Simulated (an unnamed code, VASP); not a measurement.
# WO2 in two plane-wave programs

One calculation is typed for both programs; each brings its own data sets. How far apart do they land? The cell is taken from a series of runs on this material, whose earlier steps may have relaxed, scaled, displaced or heated it; both programs get it as it stands.

Method: plane waves, with VASP 6.6.1 beside it; LDA, in the unnamed code.

## 1. Set-up

The cell holds 3 atoms: 1 W and 2 O. Cell: a = 2.904 Å, b = 2.821 Å, c = 28.700 Å, α = 90.0°, β = 90.0°, γ = 121.0°. Vacuum lies along c.

## 2. VASP: zone-centre phonons, LDA, pair 1

Second derivatives magnify differences that forces hide, and they need a tight electronic threshold.

Lines of VASP's logs that name or quote its potential files are left out.

File INCAR:

```
SYSTEM = WO2
PREC = Accurate
ENCUT = 600
EDIFF = 1E-08
NELM = 120
ISMEAR = 0
SIGMA = 0.01
LREAL = .FALSE.
ALGO = Normal
GGA = CA
NBANDS = 15
LASPH = .TRUE.
LORBIT = 11
LWAVE = .FALSE.
LCHARG = .FALSE.
ISIF = 2
LDIPOL = .TRUE.
IDIPOL = 3
DIPOL = 0.5 0.5 0.348
LVHAR = .TRUE.
IBRION = 8
GGA_COMPAT = .FALSE.
EFERMI = MIDGAP
NELMDL = -8
KPAR = 2
```

File POSCAR:

```
WO2
1.0
    2.9044350314      0.0000000000      0.0000000000
   -1.4522175157      2.4185716547      0.0000000000
    0.0000000000      0.0000000000     28.7000000000
W O
1 2
Direct
    0.3324240221      0.6648480443      0.3484320557
    0.6671213222      0.3342426445      0.3902744998
    0.6671213222      0.3342426445      0.3065896116
```

File KPOINTS:

```
Automatic mesh
0
Gamma
12 12 1
0 0 0
```

The projector-augmented-wave data sets are W and O (LDA family, release 64).

On the command line:

```bash
$ mpirun -np 2 vasp_std
```

Numbers of over 12 decimals in the logs are rounded to 6 here.

What it wrote:

```text
[banner, memory and clock lines left out]
running    2 mpi-ranks, on    1 nodes
 distrk:  each k-point on    1 cores,    2 groups
 distr:  one band on    1 cores,    1 groups

 POSCAR found type information on POSCAR W O
 POSCAR found :  2 types and       3 ions
 LDA part: xc-table for (Slater(with rela. corr.)+CA(PZ))
 , standard interpolation
 POSCAR, INCAR and KPOINTS ok, starting setup
 FFT: planning ... GRIDC
 FFT: planning ... GRID_SOFT
 FFT: planning ... GRID
 WAVECAR not read
 entering main loop
       N       E                     dE             d eps       ncg     rms          rms(c)
DAV:   1     0.174164669557E+03    0.17416E+03   -0.71158E+03  1306   0.987E+02
DAV:   2    -0.125877476239E+02   -0.18675E+03   -0.17077E+03  2194   0.213E+02
DAV:   3    -0.357227710948E+02   -0.23135E+02   -0.22918E+02  1880   0.978E+01
DAV:   4    -0.360972760343E+02   -0.37450E+00   -0.37284E+00  1607   0.146E+01
DAV:   5    -0.361019029597E+02   -0.46269E-02   -0.46221E-02  1682   0.144E+00
DAV:   6    -0.361019936824E+02   -0.90723E-04   -0.90720E-04  1654   0.200E-01
DAV:   7    -0.361019962460E+02   -0.25636E-05   -0.25636E-05  1787   0.281E-02
DAV:   8    -0.361019963370E+02   -0.90964E-07   -0.90958E-07  1633   0.496E-03    0.397E+01
DAV:   9    -0.320014393364E+02    0.41006E+01   -0.16594E+01  1717   0.360E+01    0.129E+01
DAV:  10    -0.317296032832E+02    0.27184E+00   -0.32437E+00  1717   0.182E+01    0.125E+01
DAV:  11    -0.315139883106E+02    0.21561E+00   -0.49506E-01  1911   0.751E+00    0.335E+00
DAV:  12    -0.315045059003E+02    0.94824E-02   -0.50003E-02  1661   0.223E+00    0.935E-01
DAV:  13    -0.315044477347E+02    0.58166E-04   -0.13103E-03  1917   0.288E-01    0.456E-01
DAV:  14    -0.315043623512E+02    0.85384E-04   -0.53190E-04  1892   0.197E-01    0.183E-01
[...]
DAV:  21    -0.315044955703E+02   -0.16762E-05   -0.34897E-08  1650   0.781E-04    0.574E-04
DAV:  22    -0.315044962902E+02   -0.71988E-06   -0.11344E-08  1350   0.370E-04    0.346E-04
DAV:  23    -0.315044966170E+02   -0.32686E-06   -0.79031E-09  1411   0.292E-04    0.120E-04
DAV:  24    -0.315044966627E+02   -0.45686E-07   -0.62379E-10  1303   0.128E-04    0.718E-05
DAV:  25    -0.315044966914E+02   -0.28730E-07   -0.44172E-10  1282   0.127E-04    0.250E-05
DAV:  26    -0.315044967154E+02   -0.23971E-07   -0.16887E-10  1205   0.663E-05    0.412E-05
DAV:  27    -0.315044967346E+02   -0.19167E-07   -0.11724E-10  1114   0.477E-05    0.131E-05
DAV:  28    -0.315044967402E+02   -0.55800E-08    0.35751E-11  1296   0.262E-05
   1 F= -.31504497E+02 E0= -.31504497E+02  d E =0.000000E+00
 Linear response reoptimize wavefunctions to high precision
DAV:   1    -0.315044967465E+02   -0.63512E-08    0.54638E-11  1142   0.238E-05
DAV:   2    -0.315044967465E+02    0.11823E-10    0.67138E-11  1373   0.600E-06
 Linear response DOF=           6
 Linear response progress:
  Degree of freedom:   1/  6
       N       E                     dE             d eps       ncg     rms          rms(c)
RMM:   1    -0.106845920612E+00   -0.10685E+00   -0.80873E-02  4837   0.199E+00
RMM:   2    -0.101812712458E+00    0.50332E-02   -0.14837E-03  3431   0.421E-01    0.336E-01
RMM:   3    -0.101102374756E+00    0.71034E-03    0.13900E-04  3421   0.110E-01    0.202E-01
RMM:   4    -0.100760861318E+00    0.34151E-03   -0.11287E-04  3451   0.150E-01    0.179E-02
RMM:   5    -0.100858096007E+00   -0.97235E-04   -0.15990E-05  3540   0.219E-02    0.322E-03
RMM:   6    -0.100859951631E+00   -0.18556E-05    0.31611E-06  3715   0.269E-03    0.426E-04
RMM:   7    -0.100858914275E+00    0.10374E-05    0.15477E-06  3847   0.722E-04    0.238E-04
RMM:   8    -0.100858885469E+00    0.28805E-07    0.26405E-07  3901   0.197E-04    0.782E-05
RMM:   9    -0.100859062898E+00   -0.17743E-06   -0.46075E-07  3783   0.102E-04    0.191E-05
RMM:  10    -0.100858953888E+00    0.10901E-06   -0.11162E-07  3860   0.578E-05    0.441E-06
RMM:  11    -0.100858957409E+00   -0.35206E-08   -0.94924E-08  3961   0.364E-05    0.107E-06
 first order change of Fermi-energy   0.98240E-03
 force on displaced ion       1 direction 1 : -23.651  -0.012   0.000
 Linear response progress:
  Degree of freedom:   2/  6
       N       E                     dE             d eps       ncg     rms          rms(c)
RMM:   1    -0.107830553468E+00   -0.10783E+00   -0.82672E-02  2790   0.201E+00
RMM:   2    -0.103133706225E+00    0.46968E-02   -0.32083E-03  2004   0.414E-01    0.357E-01
RMM:   3    -0.102176837964E+00    0.95687E-03   -0.36540E-04  1998   0.117E-01    0.215E-01
RMM:   4    -0.101812955337E+00    0.36388E-03   -0.70053E-04  2048   0.158E-01    0.209E-02
RMM:   5    -0.101842185566E+00   -0.29230E-04   -0.10275E-05  2142   0.195E-02    0.872E-03
RMM:   6    -0.101858345580E+00   -0.16160E-04   -0.29367E-07  2186   0.985E-03    0.130E-03
RMM:   7    -0.101857948348E+00    0.39723E-06   -0.47103E-08  2131   0.168E-03    0.304E-04
RMM:   8    -0.101857328832E+00    0.61952E-06    0.46075E-08  2280   0.443E-04    0.787E-05
RMM:   9    -0.101857316493E+00    0.12338E-07    0.76798E-08  2254   0.969E-05    0.364E-05
RMM:  10    -0.101857241171E+00    0.75322E-07    0.76124E-08  2334   0.685E-05    0.106E-05
RMM:  11    -0.101857208224E+00    0.32947E-07    0.84404E-08  2325   0.660E-05    0.717E-06
[...]
RMM:   9    -0.143648302087E+00   -0.24440E-04   -0.16721E-06  2256   0.596E-03    0.102E-03
RMM:  10    -0.143676476236E+00   -0.28174E-04   -0.36686E-06  2299   0.574E-03    0.452E-04
RMM:  11    -0.143676545109E+00   -0.68873E-07   -0.11923E-06  2327   0.151E-03    0.239E-04
RMM:  12    -0.143676983710E+00   -0.43860E-06   -0.77164E-07  2406   0.128E-03    0.156E-04
RMM:  13    -0.143673137131E+00    0.38466E-05   -0.23801E-07  2370   0.578E-04    0.861E-05
RMM:  14    -0.143669461470E+00    0.36757E-05   -0.27974E-07  2398   0.424E-04    0.477E-05
RMM:  15    -0.143666190869E+00    0.32706E-05   -0.12221E-07  2346   0.325E-04    0.415E-05
RMM:  16    -0.143664223712E+00    0.19672E-05   -0.25081E-07  2302   0.185E-04    0.120E-05
RMM:  17    -0.143663205264E+00    0.10184E-05   -0.14735E-07  2362   0.174E-04    0.110E-05
RMM:  18    -0.143663076776E+00    0.12849E-06   -0.17294E-08  2353   0.799E-05    0.291E-06
RMM:  19    -0.143662958314E+00    0.11846E-06   -0.59788E-08  2290   0.701E-05    0.774E-07
RMM:  20    -0.143662960457E+00   -0.21429E-08   -0.12700E-08  2201   0.415E-05    0.562E-07
 first order change of Fermi-energy   0.64778E-01
 force on displaced ion       1 direction 3 :   0.000   0.002 -45.367
 Linear response progress:
  Degree of freedom:   4/  6
       N       E                     dE             d eps       ncg     rms          rms(c)
RMM:   1    -0.350080189439E+00   -0.35008E+00    0.28059E-01  4637   0.431E+00
RMM:   2    -0.343026481000E+00    0.70537E-02   -0.66084E-03  3311   0.669E-01    0.265E-01
RMM:   3    -0.344054010258E+00   -0.10275E-02   -0.43502E-04  3148   0.148E-01    0.152E-01
RMM:   4    -0.345588504687E+00   -0.15345E-02   -0.35046E-04  3014   0.132E-01    0.198E-02
RMM:   5    -0.345401823235E+00    0.18668E-03   -0.16489E-05  3493   0.282E-02    0.323E-03
RMM:   6    -0.345343443624E+00    0.58380E-04   -0.65266E-07  3457   0.609E-03    0.801E-04
RMM:   7    -0.345345105188E+00   -0.16616E-05    0.79739E-09  3758   0.157E-03    0.257E-04
RMM:   8    -0.345345881030E+00   -0.77584E-06   -0.11398E-07  3983   0.368E-04    0.948E-05
RMM:   9    -0.345346434097E+00   -0.55307E-06   -0.11418E-07  3929   0.153E-04    0.411E-05
RMM:  10    -0.345346673502E+00   -0.23941E-06   -0.39258E-08  3934   0.112E-04    0.790E-06
RMM:  11    -0.345346666799E+00    0.67038E-08   -0.19030E-07  4063   0.875E-05    0.322E-06
RMM:  12    -0.345346675524E+00   -0.87257E-08   -0.16742E-07  3910   0.833E-05    0.157E-06
RMM:  13    -0.345346688215E+00   -0.12691E-07   -0.17965E-07  3873   0.819E-05    0.321E-07
RMM:  14    -0.345346688867E+00   -0.65132E-09   -0.12100E-07  3572   0.813E-05    0.151E-07
RMM:  15    -0.345346689475E+00   -0.60800E-09   -0.15255E-07  3471   0.813E-05    0.623E-08
 first order change of Fermi-energy  -0.47988E-03
 force on displaced ion       2 direction 1 : -12.783   0.001  -0.003
 Linear response progress:
  Degree of freedom:   5/  6
       N       E                     dE             d eps       ncg     rms          rms(c)
RMM:   1    -0.349569056605E+00   -0.34957E+00    0.27103E-01  2671   0.431E+00
RMM:   2    -0.341972027125E+00    0.75970E-02   -0.71772E-03  1931   0.685E-01    0.274E-01
RMM:   3    -0.343009269474E+00   -0.10372E-02   -0.43807E-04  1819   0.146E-01    0.159E-01
RMM:   4    -0.344549626962E+00   -0.15404E-02   -0.33139E-04  1814   0.130E-01    0.197E-02
RMM:   5    -0.344366196501E+00    0.18343E-03   -0.15773E-05  2064   0.277E-02    0.405E-03
RMM:   6    -0.344307662282E+00    0.58534E-04   -0.11007E-06  2124   0.716E-03    0.146E-03
RMM:   7    -0.344299903014E+00    0.77593E-05   -0.15171E-07  2168   0.199E-03    0.587E-04
RMM:   8    -0.344302909596E+00   -0.30066E-05   -0.20103E-08  2257   0.552E-04    0.104E-04
RMM:   9    -0.344303089595E+00   -0.18000E-06   -0.10736E-08  2295   0.162E-04    0.403E-05
RMM:  10    -0.344303282953E+00   -0.19336E-06   -0.11051E-08  2353   0.101E-04    0.205E-05
RMM:  11    -0.344303320663E+00   -0.37711E-07   -0.99501E-09  2349   0.888E-05    0.507E-06
RMM:  12    -0.344303298612E+00    0.22052E-07    0.49432E-08  2375   0.824E-05    0.316E-06
RMM:  13    -0.344303325769E+00   -0.27157E-07   -0.16480E-08  2391   0.821E-05    0.206E-06
RMM:  14    -0.344303317390E+00    0.83791E-08    0.37823E-08  2425   0.839E-05    0.802E-07
 first order change of Fermi-energy  -0.19061E+00
 force on displaced ion       2 direction 2 :  -0.000 -13.978  -1.340
 Linear response progress:
  Degree of freedom:   6/  6
       N       E                     dE             d eps       ncg     rms          rms(c)
RMM:   1    -0.437746340379E+00   -0.43775E+00    0.15704E-01  3137   0.470E+00
RMM:   2    -0.391492031998E+00    0.46254E-01   -0.17244E-02  2125   0.111E+00    0.684E-01
RMM:   3    -0.390499874364E+00    0.99216E-03   -0.14456E-02  2159   0.742E-01    0.405E-01
RMM:   4    -0.389450846211E+00    0.10490E-02   -0.38689E-03  2158   0.406E-01    0.257E-01
RMM:   5    -0.390167702331E+00   -0.71686E-03   -0.38849E-04  2166   0.117E-01    0.235E-02
RMM:   6    -0.390108577330E+00    0.59125E-04   -0.24046E-05  2170   0.292E-02    0.167E-02
RMM:   7    -0.390065193321E+00    0.43384E-04   -0.11691E-05  2168   0.225E-02    0.274E-03
RMM:   8    -0.390098915115E+00   -0.33722E-04   -0.85960E-07  2125   0.457E-03    0.172E-03
RMM:   9    -0.390181774562E+00   -0.82859E-04   -0.44433E-06  2225   0.861E-03    0.735E-04
RMM:  10    -0.390198144906E+00   -0.16370E-04   -0.68002E-07  2296   0.274E-03    0.516E-04
RMM:  11    -0.390205223619E+00   -0.70787E-05   -0.61917E-07  2316   0.206E-03    0.261E-04
RMM:  12    -0.390203786455E+00    0.14372E-05   -0.13064E-07  2419   0.110E-03    0.121E-04
RMM:  13    -0.390201078743E+00    0.27077E-05    0.29977E-08  2438   0.647E-04    0.752E-05
RMM:  14    -0.390197544125E+00    0.35346E-05    0.28572E-07  2419   0.431E-04    0.337E-05
RMM:  15    -0.390194819507E+00    0.27246E-05    0.81184E-07  2399   0.276E-04    0.181E-05
RMM:  16    -0.390193313947E+00    0.15056E-05    0.28730E-07  2363   0.187E-04    0.101E-05
RMM:  17    -0.390192420935E+00    0.89301E-06    0.20243E-07  2334   0.170E-04    0.333E-06
RMM:  18    -0.390192243047E+00    0.17789E-06    0.11629E-07  2393   0.109E-04    0.175E-06
RMM:  19    -0.390192211357E+00    0.31690E-07    0.21392E-08  2327   0.871E-05    0.123E-06
RMM:  20    -0.390192217163E+00   -0.58062E-08    0.12476E-08  2242   0.832E-05    0.465E-07
 first order change of Fermi-energy  -0.16859E+01
 force on displaced ion       2 direction 3 :   0.000  -1.469 -29.865
 Linear response finished
```

Hardware: 2 MPI ranks of Intel Xeon 6975P-C (Granite Rapids), shared host.

OUTCAR, selected parts (step 2):

```text
ion  position               nearest neighbor table
   1  0.332  0.665  0.348-   2 2.02   3 2.02   2 2.05   3 2.05   2 2.05   3 2.05
   2  0.667  0.334  0.390-   1 2.02   1 2.05   1 2.05
   3  0.667  0.334  0.307-   1 2.02   1 2.05   1 2.05

  LATTYP: Found a base centered orthorhombic cell.
 ALAT       =     2.9044350314
 B/A-ratio  =     1.6654334689
 C/A-ratio  =     9.8814398290

 Subroutine GETGRP returns: Found  4 space group operations
 (whereof  2 operations were pure point group operations)

The static configuration has the point symmetry C_1h.
 The point group associated with its full space group is C_2v.

 Found     43 irreducible k-points:

   k-points           NKPTS =     43   k-points in BZ     NKDIM =     43   number of bands    NBANDS=     15

   dimension x,y,z NGX =    24 NGY =   24 NGZ =  240
   dimension x,y,z NGXF=    48 NGYF=   48 NGZF=  480

   ENCUT  =  600.0 eV  44.10 Ry    6.64 a.u.   5.80  5.63 57.32*2*pi/ulx,y,z

   NELECT =      18.0000    total number of electrons

 k-points in reciprocal lattice and weights: Automatic mesh
   0.00000000  0.00000000  0.00000000       0.007
   0.08333333  0.00000000  0.00000000       0.028
   0.16666667  0.00000000  0.00000000       0.028
   0.25000000  0.00000000  0.00000000       0.028
   0.33333333  0.00000000  0.00000000       0.028
   0.41666667  0.00000000  0.00000000       0.028
   0.50000000  0.00000000  0.00000000       0.014
   0.00000000  0.08333333  0.00000000       0.014
   0.08333333  0.08333333  0.00000000       0.028
[...]
0.16666667  0.41666667  0.00000000       0.014
   0.00000000  0.50000000  0.00000000       0.007

 dipolmoment           0.000000      0.000000     -0.000000 electrons x Angstroem

 average (electrostatic) potential at core
       1 -52.2584       2 -82.2533       3 -82.2533

  Total       -4.1662468     -1.3319162      0.3183786      0.0000000      0.0000000      0.0000000
  in kB      -33.1095326    -10.5848558      2.5301828      0.0000000      0.0000000      0.0000000
  external PRESSURE =     -13.7214019 kB  Pullay stress =       0.0000000 kB

  energy-cutoff  :      600.00
  volume of cell :      201.61
      direct lattice vectors                 reciprocal lattice vectors
     2.904435031  0.000000000  0.000000000     0.344301039  0.206733590  0.000000000
    -1.452217516  2.418571655  0.000000000     0.000000000  0.413467179  0.000000000
     0.000000000  0.000000000 28.700000000     0.000000000  0.000000000  0.034843206

 POSITION                                       TOTAL-FORCE (eV/Angst)
 -----------------------------------------------------------------------------------
     -0.00000      1.60798     10.00000         0.000000     -0.048571      0.000000
      1.45222      0.80839     11.20088        -0.000000      0.024285      0.168687
      1.45222      0.80839      8.79912        -0.000000      0.024285     -0.168687
 -----------------------------------------------------------------------------------
    total drift:                                0.000000      0.000056      0.000053

 Eigenvectors and eigenvalues of the dynamical matrix
 ----------------------------------------------------

   1 f  =   22.165871 THz   139.272274 2PiTHz  739.373864 cm-1    91.670635 meV
             X         Y         Z           dx          dy          dz
     -0.000000  1.607983 10.000000     0.000000    0.000000   -0.350987
      1.452218  0.808390 11.200878     0.000000    0.071291    0.658272
      1.452218  0.808390  8.799122    -0.000000   -0.071291    0.658272

   2 f  =   22.048416 THz   138.534280 2PiTHz  735.455977 cm-1    91.184879 meV
             X         Y         Z           dx          dy          dz
     -0.000000  1.607983 10.000000     0.000000   -0.029386   -0.000000
      1.452218  0.808390 11.200878     0.000000    0.049886    0.705039
      1.452218  0.808390  8.799122    -0.000000    0.049886   -0.705039

   3 f  =   15.289706 THz    96.068053 2PiTHz  510.009679 cm-1    63.233113 meV
             X         Y         Z           dx          dy          dz
     -0.000000  1.607983 10.000000     0.000000   -0.383885   -0.000000
      1.452218  0.808390 11.200878     0.000000    0.650689   -0.054041
      1.452218  0.808390  8.799122    -0.000000    0.650689    0.054041

   4 f  =   14.964109 THz    94.022270 2PiTHz  499.148948 cm-1    61.886554 meV
             X         Y         Z           dx          dy          dz
     -0.000000  1.607983 10.000000     0.000000    0.000000   -0.036354
      1.452218  0.808390 11.200878     0.000000   -0.703504    0.066497
      1.452218  0.808390  8.799122    -0.000000    0.703504    0.066497

   5 f  =   14.555961 THz    91.457798 2PiTHz  485.534582 cm-1    60.198589 meV
             X         Y         Z           dx          dy          dz
     -0.000000  1.607983 10.000000    -0.385211   -0.000000   -0.000000
      1.452218  0.808390 11.200878     0.652538   -0.000000    0.000000
      1.452218  0.808390  8.799122     0.652538    0.000000    0.000000

   6 f  =   14.494414 THz    91.071089 2PiTHz  483.481610 cm-1    59.944053 meV
             X         Y         Z           dx          dy          dz
     -0.000000  1.607983 10.000000     0.000000    0.000000    0.000000
      1.452218  0.808390 11.200878     0.707107    0.000000   -0.000000
      1.452218  0.808390  8.799122    -0.707107   -0.000000   -0.000000

   7 f/i=    0.001038 THz     0.006524 2PiTHz    0.034633 cm-1     0.004294 meV
             X         Y         Z           dx          dy          dz
     -0.000000  1.607983 10.000000    -0.000000   -0.922913   -0.000000
      1.452218  0.808390 11.200878    -0.000000   -0.272242    0.000030
      1.452218  0.808390  8.799122    -0.000000   -0.272242   -0.000030

   8 f/i=    0.002791 THz     0.017534 2PiTHz    0.093083 cm-1     0.011541 meV
             X         Y         Z           dx          dy          dz
     -0.000000  1.607983 10.000000     0.922829   -0.000000    0.000000
      1.452218  0.808390 11.200878     0.272385   -0.000000    0.000000
      1.452218  0.808390  8.799122     0.272385   -0.000000   -0.000000

   9 f/i=    0.766559 THz     4.816435 2PiTHz   25.569668 cm-1     3.170233 meV
             X         Y         Z           dx          dy          dz
     -0.000000  1.607983 10.000000    -0.000000   -0.000000    0.935674
      1.452218  0.808390 11.200878    -0.000000   -0.000591    0.249512
      1.452218  0.808390  8.799122    -0.000000    0.000591    0.249512

 ELASTIC MODULI CONTR FROM IONIC RELAXATION (kBar)
 Direction    XX          YY          ZZ          XY          YZ          ZX
 --------------------------------------------------------------------------------
 XX         -87.1795    -77.3454   -244.7269      0.0000     -0.0000      0.0000
 YY         -77.3454    -98.6097   -249.8719      0.0000     -0.0000      0.0000
 ZZ        -244.7269   -249.8719   -722.7551      0.0000     -0.0000      0.0000
 XY           0.0000      0.0000      0.0000     -0.6789     -0.0000     -0.0000
 YZ          -0.0000     -0.0000     -0.0000     -0.0000   -301.3809      0.0000
 ZX           0.0000      0.0000      0.0000     -0.0000      0.0000   -342.5424
 --------------------------------------------------------------------------------

 vacuum level on the upper side and lower side of the slab         1.954         1.954
```

This run has no spin polarisation, so a moment on W, if there is one, isn't seen. The gap is read on the k-mesh alone, so it is an upper bound where the band edges lie off the mesh. Energies printed during the response cycles are not total energies of the cell. The data set W keeps the semicore shell frozen, which is cheaper and a little less accurate.

## Correction: the dipole correction in a response run

The input of VASP's phonon run in step 2 combines linear response (IBRION = 8) with the dipole correction (LDIPOL). VASP doesn't warn of that, but in this version the combination can spoil the modes that move atoms along the normal. The modes show it: a free slab can be moved in any direction at no cost, so three of them must be zero, yet only two lie within 10 cm⁻¹ of zero.

The rerun leaves the dipole correction out. Changes to INCAR:

```diff
-LDIPOL = .TRUE.
-IDIPOL = 3
-DIPOL = 0.5 0.5 0.348
-LVHAR = .TRUE.
-KPAR = 2
+KPAR = 4
```

KPAR shares the k points among the ranks. Before and after:

| run | LDIPOL |
| --- | --- |
| first run | on |
| rerun | off |
| finite displacements | on |

The modes in cm⁻¹, with imaginary ones negative and each column sorted, so that a row need not be the same vibration throughout:

| no. | first run | rerun | finite displacements |
| --- | --- | --- | --- |
| 1 | -25.6 | -0.1 | 0.0 |
| 2 | -0.1 | 0.0 | 0.0 |
| 3 | 0.0 | 0.0 | 0.0 |
| 4 | 483.5 | 483.5 | 483.7 |
| 5 | 485.5 | 485.5 | 485.6 |
| 6 | 499.1 | 498.9 | 498.7 |
| 7 | 510.0 | 510.0 | 510.0 |
| 8 | 735.5 | 699.6 | 700.8 |
| 9 | 739.4 | 734.5 | 734.6 |

Finite displacements (IBRION = 6) are an independent check, and do work with the dipole correction. Row by row, the rerun and that check differ by at most 1.2 cm⁻¹. The first run was on 2 MPI ranks of Intel Xeon 6975P-C (Granite Rapids), shared host. The new runs used another build of VASP 6.6.1, on 4 MPI ranks of AMD EPYC (Zen 3) in a virtual machine, shared host.

Row by row, the first run and the rerun differ most at no. 1 (-25.6 against -0.1 cm⁻¹) and no. 8 (735.5 against 699.6 cm⁻¹). The new values replace the first ones. The other numbers above are still those of the first settings.

[end of part 1 of 3]

[Lines on the potential files, build, host, timing and source positions are cut from VASP's logs without a mark.]

[Logs are printed without paths, hosts, clocks, repeated set-up lines and the standing remarks that a program may print on its own settings, such as how far it seeks lower states.]

[Hosts, paths, dates, database ids (printed as entryN), source tags and the programs' standing remarks are cut or masked in the printed files.]

[VASP runs that did not converge can be left out without a line of their own.]
